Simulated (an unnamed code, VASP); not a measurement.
**PtSeS in two plane-wave programs**

One calculation is typed for both programs; each brings its own data sets. How far apart do they land? The cell is taken from a series of runs on this material, whose earlier steps may have relaxed, scaled, displaced or heated it; both programs get it as it stands.

Main program and level: unnamed code; plane waves, with VASP 6.6.1 beside it; PBEsol.

## Step 1: The starting structure

The cell holds 3 atoms: 1 Pt, 1 S and 1 Se. Its edges and angles: a = 3.616 Å, b = 3.616 Å, c = 30.000 Å, α = 90.0°, β = 90.0°, γ = 120.0°. Vacuum lies along c.

Coordinates:

```xyz
3
Lattice="3.6160 0.0000 0.0000 -1.8080 3.1315 0.0000 0.0000 0.0000 30.0000" Properties=species:S:1:pos:R:3
Pt    0.0000    0.0000   10.0112
S     0.0000    2.0877   11.2031
Se    1.8080    1.0438    8.6856
```

## Step 2: VASP: zone-centre phonons, PBEsol, pair 1

Second derivatives magnify differences that forces hide, and they need a tight electronic threshold.

Lines of VASP's logs that name or quote its potential files are left out.

The input, INCAR:

```
SYSTEM = PtSeS
PREC = Accurate
ENCUT = 500
EDIFF = 1E-08
NELM = 120
ISMEAR = 0
SIGMA = 0.01
LREAL = .FALSE.
ALGO = Normal
GGA = PS
NBANDS = 17
LASPH = .TRUE.
LORBIT = 11
LWAVE = .FALSE.
LCHARG = .FALSE.
ISIF = 2
LDIPOL = .TRUE.
IDIPOL = 3
DIPOL = 0.5 0.5 0.332
LVHAR = .TRUE.
IBRION = 8
GGA_COMPAT = .FALSE.
EFERMI = MIDGAP
NELMDL = -8
KPAR = 2
```

The input, POSCAR:

```
PtSeS
1.0
    3.6159816608      0.0000000000      0.0000000000
   -1.8079908304      3.1315319779      0.0000000000
    0.0000000000      0.0000000000     30.0000000000
Pt S Se
1 1 1
Direct
    0.0000000000      0.0000000000      0.3337077717
    0.3333333333      0.6666666667      0.3734375120
    0.6666666667      0.3333333333      0.2895213830
```

The input, KPOINTS:

```
Automatic mesh
0
Gamma
9 9 1
0 0 0
```

The projector-augmented-wave data sets are Pt, S and Se (PBE family, release 64).

Launch:

```sh
> mpirun -np 2 vasp_std
```

Numbers of over 12 decimals in the logs are rounded to 6 here.

What it wrote:

```text
[banner, memory and clock lines left out]
running    2 mpi-ranks, on    1 nodes
 distrk:  each k-point on    1 cores,    2 groups
 distr:  one band on    1 cores,    1 groups

 POSCAR found type information on POSCAR PtS Se
 POSCAR found :  3 types and       3 ions
|                                                                             |
|               ----> ADVICE to this user running VASP <----                  |
|                                                                             |
|     You enforced a specific xc type in the INCAR file but a different       |
|     [... a line on the potential file left out ...]
|     I HOPE YOU KNOW WHAT YOU ARE DOING!                                     |
|                                                                             |

 LDA part: xc-table for (Slater+PW92), standard interpolation
 POSCAR, INCAR and KPOINTS ok, starting setup
 FFT: planning ... GRIDC
 FFT: planning ... GRID_SOFT
 FFT: planning ... GRID
 WAVECAR not read
 entering main loop
       N       E                     dE             d eps       ncg     rms          rms(c)
DAV:   1     0.173824713662E+03    0.17382E+03   -0.67165E+03   408   0.876E+02
DAV:   2     0.429351088814E+01   -0.16953E+03   -0.15888E+03   655   0.166E+02
DAV:   3    -0.169846075753E+02   -0.21278E+02   -0.20561E+02   561   0.712E+01
DAV:   4    -0.174635207096E+02   -0.47891E+00   -0.47776E+00   524   0.118E+01
DAV:   5    -0.174741319382E+02   -0.10611E-01   -0.10593E-01   606   0.168E+00
DAV:   6    -0.174744197489E+02   -0.28781E-03   -0.28779E-03   572   0.286E-01
DAV:   7    -0.174744338958E+02   -0.14147E-04   -0.14147E-04   623   0.567E-02
DAV:   8    -0.174744346477E+02   -0.75196E-06   -0.75193E-06   580   0.108E-02    0.156E+01
DAV:   9    -0.165351519891E+02    0.93928E+00   -0.61229E+00   526   0.229E+01    0.872E+00
DAV:  10    -0.163955711987E+02    0.13958E+00   -0.18214E+00   499   0.133E+01    0.383E+00
DAV:  11    -0.163093820254E+02    0.86189E-01   -0.18689E-01   530   0.448E+00    0.842E-01
DAV:  12    -0.163067333123E+02    0.26487E-02   -0.37441E-02   597   0.153E+00    0.233E-01
DAV:  13    -0.163067744454E+02   -0.41133E-04   -0.25566E-03   530   0.404E-01    0.150E-01
DAV:  14    -0.163068676597E+02   -0.93214E-04   -0.51892E-04   596   0.123E-01    0.643E-02
[...]
DAV:  25    -0.163069044061E+02   -0.69067E-06   -0.13763E-08   468   0.627E-04    0.141E-04
DAV:  26    -0.163069046927E+02   -0.28655E-06   -0.13174E-09   454   0.206E-04    0.901E-05
DAV:  27    -0.163069050874E+02   -0.39466E-06   -0.67709E-09   434   0.214E-04    0.358E-05
DAV:  28    -0.163069052213E+02   -0.13395E-06   -0.52274E-10   452   0.913E-05    0.329E-05
DAV:  29    -0.163069053024E+02   -0.81079E-07   -0.14914E-10   435   0.613E-05    0.205E-05
DAV:  30    -0.163069053396E+02   -0.37247E-07    0.23844E-10   409   0.389E-05    0.196E-05
DAV:  31    -0.163069053567E+02   -0.17046E-07    0.33674E-10   411   0.332E-05    0.791E-06
DAV:  32    -0.163069053630E+02   -0.63035E-08    0.39039E-10   405   0.165E-05
   1 F= -.16306905E+02 E0= -.16306905E+02  d E =0.000000E+00
 Linear response reoptimize wavefunctions to high precision
DAV:   1    -0.163069053653E+02   -0.23006E-08    0.41877E-10   451   0.954E-06
DAV:   2    -0.163069053653E+02   -0.29104E-10    0.44031E-10   440   0.248E-06
 Linear response DOF=           6
 Linear response progress:
  Degree of freedom:   1/  6
       N       E                     dE             d eps       ncg     rms          rms(c)
RMM:   1    -0.252753640700E+00   -0.25275E+00   -0.25157E-01  2557   0.336E+00
RMM:   2    -0.244462058520E+00    0.82916E-02   -0.81817E-03  2176   0.546E-01    0.230E-01
RMM:   3    -0.244153909654E+00    0.30815E-03   -0.57002E-04  2157   0.142E-01    0.138E-01
RMM:   4    -0.244666242308E+00   -0.51233E-03   -0.94383E-04  2264   0.166E-01    0.257E-02
RMM:   5    -0.244631002941E+00    0.35239E-04   -0.71894E-05  2267   0.532E-02    0.101E-02
[...]
RMM:  12    -0.276545213709E+00   -0.44144E-05   -0.10287E-06   771   0.203E-03    0.187E-04
RMM:  13    -0.276546726563E+00   -0.15129E-05    0.43483E-07   767   0.710E-04    0.124E-04
RMM:  14    -0.276545389236E+00    0.13373E-05    0.35344E-07   790   0.713E-04    0.586E-05
RMM:  15    -0.276544503702E+00    0.88553E-06    0.17682E-07   775   0.266E-04    0.432E-05
RMM:  16    -0.276542550018E+00    0.19537E-05    0.45362E-07   792   0.277E-04    0.337E-05
RMM:  17    -0.276541586428E+00    0.96359E-06    0.29347E-08   763   0.870E-05    0.134E-05
RMM:  18    -0.276540514793E+00    0.10716E-05   -0.34420E-08   771   0.904E-05    0.685E-06
RMM:  19    -0.276540319211E+00    0.19558E-06   -0.21586E-09   766   0.475E-05    0.298E-06
RMM:  20    -0.276540243996E+00    0.75215E-07   -0.14296E-08   757   0.367E-05    0.133E-06
RMM:  21    -0.276540236856E+00    0.71403E-08    0.40824E-09   729   0.281E-05    0.818E-07
 first order change of Fermi-energy   0.13846E+01
 force on displaced ion       1 direction 3 :  -0.000   0.000 -17.586
 Linear response progress:
  Degree of freedom:   3/  6
       N       E                     dE             d eps       ncg     rms          rms(c)
RMM:   1    -0.995994131165E-01   -0.99599E-01    0.21775E-02  3381   0.202E+00
[...]
RMM:  16    -0.977066060236E-01    0.83336E-09    0.10282E-07  2386   0.483E-05    0.167E-07
RMM:  17    -0.977066059390E-01    0.84665E-10    0.92341E-08  2360   0.482E-05    0.967E-08
 first order change of Fermi-energy   0.27726E-03
 force on displaced ion       2 direction 1 :  -8.753  -0.000   0.001
 Linear response progress:
  Degree of freedom:   4/  6
       N       E                     dE             d eps       ncg     rms          rms(c)
RMM:   1    -0.146287920281E+00   -0.14629E+00   -0.16591E-02  1043   0.198E+00
RMM:   2    -0.135863818011E+00    0.10424E-01   -0.44860E-03   726   0.444E-01    0.307E-01
RMM:   3    -0.133929745511E+00    0.19341E-02   -0.15578E-02   745   0.458E-01    0.255E-01
RMM:   4    -0.131771600683E+00    0.21581E-02   -0.20131E-03   715   0.198E-01    0.112E-01
RMM:   5    -0.131794899856E+00   -0.23299E-04   -0.29977E-04   731   0.763E-02    0.223E-02
RMM:   6    -0.131947516436E+00   -0.15262E-03   -0.14281E-05   738   0.214E-02    0.114E-02
RMM:   7    -0.132015644996E+00   -0.68129E-04   -0.35485E-06   735   0.103E-02    0.508E-03
RMM:   8    -0.132090725800E+00   -0.75081E-04   -0.16379E-06   727   0.575E-03    0.209E-03
RMM:   9    -0.132145431167E+00   -0.54705E-04   -0.16082E-06   739   0.429E-03    0.120E-03
RMM:  10    -0.132188366090E+00   -0.42935E-04   -0.11664E-06   726   0.314E-03    0.607E-04
RMM:  11    -0.132209244660E+00   -0.20879E-04   -0.64812E-07   742   0.204E-03    0.291E-04
RMM:  12    -0.132213246914E+00   -0.40023E-05   -0.19162E-07   760   0.115E-03    0.156E-04
RMM:  13    -0.132217470849E+00   -0.42239E-05   -0.16253E-06   765   0.977E-04    0.798E-05
RMM:  14    -0.132217055890E+00    0.41496E-06   -0.62116E-07   778   0.369E-04    0.513E-05
[...]
RMM:  20    -0.132213393145E+00   -0.13358E-08   -0.23335E-07   736   0.491E-05    0.122E-06
RMM:  21    -0.132213408401E+00   -0.15257E-07   -0.13247E-07   734   0.495E-05    0.780E-07
RMM:  22    -0.132213425611E+00   -0.17209E-07   -0.14327E-07   713   0.464E-05    0.514E-07
RMM:  23    -0.132213464744E+00   -0.39134E-07   -0.93832E-08   746   0.467E-05    0.381E-07
RMM:  24    -0.132213492386E+00   -0.27642E-07   -0.10904E-07   718   0.462E-05    0.353E-07
RMM:  25    -0.132213518621E+00   -0.26235E-07   -0.99441E-08   740   0.462E-05    0.171E-07
RMM:  26    -0.132213526860E+00   -0.82384E-08   -0.11180E-07   705   0.460E-05    0.113E-07
RMM:  27    -0.132213527390E+00   -0.53047E-09   -0.10420E-07   693   0.459E-05    0.619E-08
 first order change of Fermi-energy  -0.10359E+01
 force on displaced ion       2 direction 3 :  -0.000  -0.000 -10.786
 Linear response progress:
  Degree of freedom:   5/  6
       N       E                     dE             d eps       ncg     rms          rms(c)
RMM:   1    -0.748597112459E-01   -0.74860E-01    0.55337E-02  3403   0.149E+00
RMM:   2    -0.741722829272E-01    0.68743E-03   -0.25584E-03  2228   0.249E-01    0.113E-01
RMM:   3    -0.741695228304E-01    0.27601E-05   -0.10760E-04  2301   0.543E-02    0.643E-02
RMM:   4    -0.742185450236E-01   -0.49022E-04   -0.42358E-05  2421   0.351E-02    0.598E-03
RMM:   5    -0.742052785151E-01    0.13267E-04   -0.23488E-06  2496   0.620E-03    0.232E-03
RMM:   6    -0.741968349592E-01    0.84436E-05   -0.37548E-08  2519   0.234E-03    0.391E-04
RMM:   7    -0.741981514467E-01   -0.13165E-05   -0.18482E-08  2544   0.686E-04    0.152E-04
RMM:   8    -0.741984923956E-01   -0.34095E-06   -0.35436E-08  2586   0.243E-04    0.716E-05
RMM:   9    -0.741984803134E-01    0.12082E-07   -0.34879E-08  2558   0.958E-05    0.370E-05
RMM:  10    -0.741984456165E-01    0.34697E-07   -0.41163E-08  2455   0.809E-05    0.902E-06
RMM:  11    -0.741984562308E-01   -0.10614E-07   -0.55518E-08  2635   0.389E-05    0.461E-06
RMM:  12    -0.741984699033E-01   -0.13673E-07   -0.40670E-08  2583   0.283E-05    0.235E-06
RMM:  13    -0.741984800738E-01   -0.10170E-07   -0.35904E-08  2541   0.266E-05    0.661E-07
RMM:  14    -0.741984808282E-01   -0.75438E-09   -0.61433E-08  2384   0.245E-05    0.357E-07
 first order change of Fermi-energy   0.23773E-03
 force on displaced ion       3 direction 1 :  -9.579  -0.000  -0.001
 Linear response progress:
  Degree of freedom:   6/  6
       N       E                     dE             d eps       ncg     rms          rms(c)
RMM:   1    -0.118377958548E+00   -0.11838E+00    0.53969E-02  1082   0.155E+00
RMM:   2    -0.113218949777E+00    0.51590E-02   -0.44766E-03   729   0.386E-01    0.252E-01
RMM:   3    -0.111431518037E+00    0.17874E-02   -0.13700E-02   750   0.435E-01    0.231E-01
RMM:   4    -0.109462200368E+00    0.19693E-02   -0.15996E-03   723   0.179E-01    0.976E-02
RMM:   5    -0.109414484186E+00    0.47716E-04   -0.38186E-04   732   0.845E-02    0.269E-02
RMM:   6    -0.109566294890E+00   -0.15181E-03   -0.12939E-05   739   0.193E-02    0.105E-02
RMM:   7    -0.109652484298E+00   -0.86189E-04   -0.36741E-06   744   0.995E-03    0.432E-03
RMM:   8    -0.109689277670E+00   -0.36793E-04   -0.91296E-07   733   0.451E-03    0.250E-03
RMM:   9    -0.109740755070E+00   -0.51477E-04   -0.11699E-06   726   0.378E-03    0.119E-03
RMM:  10    -0.109799006542E+00   -0.58251E-04   -0.13778E-06   731   0.371E-03    0.807E-04
RMM:  11    -0.109824480203E+00   -0.25474E-04   -0.11660E-06   770   0.261E-03    0.384E-04
RMM:  12    -0.109826249345E+00   -0.17691E-05    0.53934E-07   760   0.701E-04    0.185E-04
RMM:  13    -0.109831389614E+00   -0.51403E-05    0.20916E-07   768   0.105E-03    0.115E-04
RMM:  14    -0.109830306920E+00    0.10827E-05    0.54084E-07   782   0.409E-04    0.647E-05
[...]
RMM:  19    -0.109826733540E+00    0.15412E-06    0.10496E-08   759   0.372E-05    0.361E-06
RMM:  20    -0.109826642033E+00    0.91507E-07   -0.13767E-08   758   0.310E-05    0.184E-06
RMM:  21    -0.109826673218E+00   -0.31185E-07   -0.17158E-09   719   0.216E-05    0.925E-07
RMM:  22    -0.109826715301E+00   -0.42083E-07    0.74988E-09   719   0.214E-05    0.861E-07
RMM:  23    -0.109826732302E+00   -0.17001E-07   -0.12871E-08   693   0.190E-05    0.602E-07
RMM:  24    -0.109826783392E+00   -0.51090E-07   -0.38246E-09   738   0.196E-05    0.463E-07
RMM:  25    -0.109826797864E+00   -0.14472E-07   -0.91586E-09   674   0.186E-05    0.298E-07
RMM:  26    -0.109826805537E+00   -0.76733E-08   -0.10222E-08   688   0.186E-05    0.190E-07
 first order change of Fermi-energy  -0.31740E+00
 force on displaced ion       3 direction 3 :  -0.000  -0.000 -11.048
 Linear response finished
```

From OUTCAR (step 2):

```text
ion  position               nearest neighbor table
   1  0.000  0.000  0.334-   2 2.40   2 2.40   2 2.40   3 2.47   3 2.47   3 2.47
   2  0.333  0.667  0.373-   1 2.40   1 2.40   1 2.40
   3  0.667  0.333  0.290-   1 2.47   1 2.47   1 2.47

  LATTYP: Found a hexagonal cell.
 ALAT       =     3.6159816608
 C/A-ratio  =     8.2965022542

 Subroutine GETGRP returns: Found  6 space group operations
 (whereof  6 operations were pure point group operations)

The static configuration has the point symmetry C_3v.

 Found     12 irreducible k-points:

   k-points           NKPTS =     12   k-points in BZ     NKDIM =     12   number of bands    NBANDS=     17

   dimension x,y,z NGX =    28 NGY =   28 NGZ =  224
   dimension x,y,z NGXF=    56 NGYF=   56 NGZF=  448

   ENCUT  =  500.0 eV  36.75 Ry    6.06 a.u.   6.59  6.59 54.70*2*pi/ulx,y,z

   NELECT =      22.0000    total number of electrons

 k-points in reciprocal lattice and weights: Automatic mesh
   0.00000000  0.00000000  0.00000000       0.012
   0.11111111 -0.00000000  0.00000000       0.074
   0.22222222 -0.00000000  0.00000000       0.074
   0.33333333  0.00000000  0.00000000       0.074
   0.44444444 -0.00000000  0.00000000       0.074
   0.11111111  0.11111111  0.00000000       0.074
   0.22222222  0.11111111  0.00000000       0.148
   0.33333333  0.11111111  0.00000000       0.148
   0.44444444  0.11111111  0.00000000       0.074
   0.22222222  0.22222222  0.00000000       0.074
   0.33333333  0.22222222  0.00000000       0.148
   0.33333333  0.33333333  0.00000000       0.025

 dipolmoment           0.000000      0.000000      0.043175 electrons x Angstroem

 average (electrostatic) potential at core
       1 -78.0110       2 -95.2405       3 -61.9337

  Total       -0.0426023     -0.0426023     -0.0259385     -0.0000000      0.0000000      0.0000000
  in kB       -0.2009276     -0.2009276     -0.1223352     -0.0000000      0.0000000      0.0000000
  external PRESSURE =      -0.1747301 kB  Pullay stress =       0.0000000 kB

  energy-cutoff  :      500.00
  volume of cell :      339.71
      direct lattice vectors                 reciprocal lattice vectors
     3.615981661  0.000000000  0.000000000     0.276550075  0.159666260  0.000000000
    -1.807990830  3.131531978  0.000000000     0.000000000  0.319332521  0.000000000
     0.000000000  0.000000000 30.000000000     0.000000000  0.000000000  0.033333333

 POSITION                                       TOTAL-FORCE (eV/Angst)
 -----------------------------------------------------------------------------------
      0.00000      0.00000     10.01123        -0.000000      0.000000      0.024075
     -0.00000      2.08769     11.20313         0.000000      0.000000     -0.014541
      1.80799      1.04384      8.68564        -0.000000     -0.000000     -0.009535
 -----------------------------------------------------------------------------------
    total drift:                               -0.000000     -0.000000     -0.000055

 Eigenvectors and eigenvalues of the dynamical matrix
 ----------------------------------------------------

   1 f  =    9.637946 THz    60.557000 2PiTHz  321.487272 cm-1    39.859324 meV
             X         Y         Z           dx          dy          dz
      0.000000  0.000000 10.011233     0.000000    0.000000    0.356486
     -0.000000  2.087688 11.203125    -0.000000   -0.000000   -0.934036
      1.807991  1.043844  8.685641    -0.000000   -0.000000    0.022215

   2 f  =    8.849060 THz    55.600283 2PiTHz  295.172864 cm-1    36.596754 meV
             X         Y         Z           dx          dy          dz
      0.000000  0.000000 10.011233     0.000001   -0.426968    0.000000
     -0.000000  2.087688 11.203125    -0.000001    0.898907   -0.000000
      1.807991  1.043844  8.685641    -0.000000    0.098306    0.000000

   3 f  =    8.849060 THz    55.600283 2PiTHz  295.172864 cm-1    36.596754 meV
             X         Y         Z           dx          dy          dz
      0.000000  0.000000 10.011233     0.426968    0.000001   -0.000000
     -0.000000  2.087688 11.203125    -0.898907   -0.000001    0.000000
      1.807991  1.043844  8.685641    -0.098306   -0.000000   -0.000000

   4 f  =    6.749479 THz    42.408228 2PiTHz  225.138391 cm-1    27.913590 meV
             X         Y         Z           dx          dy          dz
      0.000000  0.000000 10.011233     0.000000   -0.000000    0.473949
     -0.000000  2.087688 11.203125     0.000000   -0.000000    0.160295
      1.807991  1.043844  8.685641    -0.000000    0.000000   -0.865839

   5 f  =    6.280765 THz    39.463210 2PiTHz  209.503769 cm-1    25.975145 meV
             X         Y         Z           dx          dy          dz
      0.000000  0.000000 10.011233    -0.000001   -0.424678    0.000000
     -0.000000  2.087688 11.203125    -0.000001   -0.295311   -0.000000
      1.807991  1.043844  8.685641     0.000002    0.855827    0.000000

   6 f  =    6.280765 THz    39.463210 2PiTHz  209.503769 cm-1    25.975145 meV
             X         Y         Z           dx          dy          dz
      0.000000  0.000000 10.011233     0.424678   -0.000001   -0.000000
     -0.000000  2.087688 11.203125     0.295311   -0.000001    0.000000
      1.807991  1.043844  8.685641    -0.855827    0.000002    0.000000

   7 f/i=    0.000400 THz     0.002513 2PiTHz    0.013343 cm-1     0.001654 meV
             X         Y         Z           dx          dy          dz
      0.000000  0.000000 10.011233     0.372806   -0.705948   -0.000000
     -0.000000  2.087688 11.203125     0.151143   -0.286205   -0.000000
      1.807991  1.043844  8.685641     0.237147   -0.449063   -0.000000

   8 f/i=    0.000400 THz     0.002513 2PiTHz    0.013343 cm-1     0.001654 meV
             X         Y         Z           dx          dy          dz
      0.000000  0.000000 10.011233    -0.705948   -0.372806   -0.000000
     -0.000000  2.087688 11.203125    -0.286205   -0.151143   -0.000000
      1.807991  1.043844  8.685641    -0.449063   -0.237147   -0.000000

   9 f/i=    0.089297 THz     0.561070 2PiTHz    2.978628 cm-1     0.369303 meV
             X         Y         Z           dx          dy          dz
      0.000000  0.000000 10.011233     0.000000   -0.000000    0.805164
     -0.000000  2.087688 11.203125     0.000000   -0.000000    0.319189
      1.807991  1.043844  8.685641     0.000000   -0.000000    0.499829

 ELASTIC MODULI CONTR FROM IONIC RELAXATION (kBar)
 Direction    XX          YY          ZZ          XY          YZ          ZX
 --------------------------------------------------------------------------------
 XX        -180.4819    -95.0604   -161.2767      0.0000     80.3737     -0.0000
 YY         -95.0604   -180.4819   -161.2767     -0.0000    -80.3737      0.0000
 ZZ        -161.2767   -161.2767   -189.5850     -0.0000      0.0000      0.0000
 XY           0.0000     -0.0000     -0.0000    -42.7107     -0.0000     75.8316
 YZ          80.3737    -80.3737      0.0000     -0.0000   -152.2142      0.0000
 ZX          -0.0000      0.0000      0.0000     75.8316      0.0000   -135.3805
 --------------------------------------------------------------------------------

 vacuum level on the upper side and lower side of the slab         2.319         1.629
```

The gap is read on the k-mesh alone, so it is an upper bound where the band edges lie off the mesh. Energies printed during the response cycles are not total energies of the cell. The PAW data sets were made with PBE, which is usual practice but a small mismatch for other functionals.

## A check: the dipole correction in a response run

The input of VASP's phonon run in step 2 combines linear response (IBRION = 8) with the dipole correction (LDIPOL). VASP doesn't warn of that, but in this version the combination can spoil the modes that move atoms along the normal.

The rerun leaves the dipole correction out. Changes to INCAR:

```diff
-LDIPOL = .TRUE.
-IDIPOL = 3
-DIPOL = 0.5 0.5 0.332
-LVHAR = .TRUE.
-KPAR = 2
+KPAR = 4
```

KPAR shares the k points among the ranks. The runs side by side:

| run | LDIPOL |
| --- | --- |
| first run | on |
| rerun | off |
| finite displacements | on |

The modes in cm⁻¹, with imaginary ones negative and each column sorted, so that a row need not be the same vibration throughout:

| no. | first run | rerun | finite displacements |
| --- | --- | --- | --- |
| 1 | -3.0 | 0.0 | 0.0 |
| 2 | 0.0 | 0.0 | 0.0 |
| 3 | 0.0 | 0.0 | 0.0 |
| 4 | 209.5 | 209.5 | 209.5 |
| 5 | 209.5 | 209.5 | 209.5 |
| 6 | 225.1 | 225.1 | 225.0 |
| 7 | 295.2 | 295.2 | 295.2 |
| 8 | 295.2 | 295.2 | 295.2 |
| 9 | 321.5 | 320.2 | 320.3 |

Finite displacements (IBRION = 6) are an independent check, and do work with the dipole correction. Row by row, the rerun and that check differ by at most 0.2 cm⁻¹. Differences are taken before rounding. The first run was on 2 MPI ranks of Intel Xeon Platinum 8488C (Sapphire Rapids), shared host. The new runs used another build of VASP 6.6.1, on 4 MPI ranks of AMD EPYC (Zen 3) in a virtual machine, shared host.

Row by row, the first run and the rerun differ by at most 3.0 cm⁻¹. The other numbers above are still those of the first settings.

[end of part 1 of 3]

[Lines on the potential files, build, host, timing and source positions are cut from VASP's logs without a mark.]

[Logs are printed without paths, hosts, clocks, repeated set-up lines and the standing remarks that a program may print on its own settings, such as how far it seeks lower states.]

[Hosts, paths, dates, database ids (printed as entryN), source tags and the programs' standing remarks are cut or masked in the printed files.]

[VASP runs that did not converge can be left out without a line of their own.]
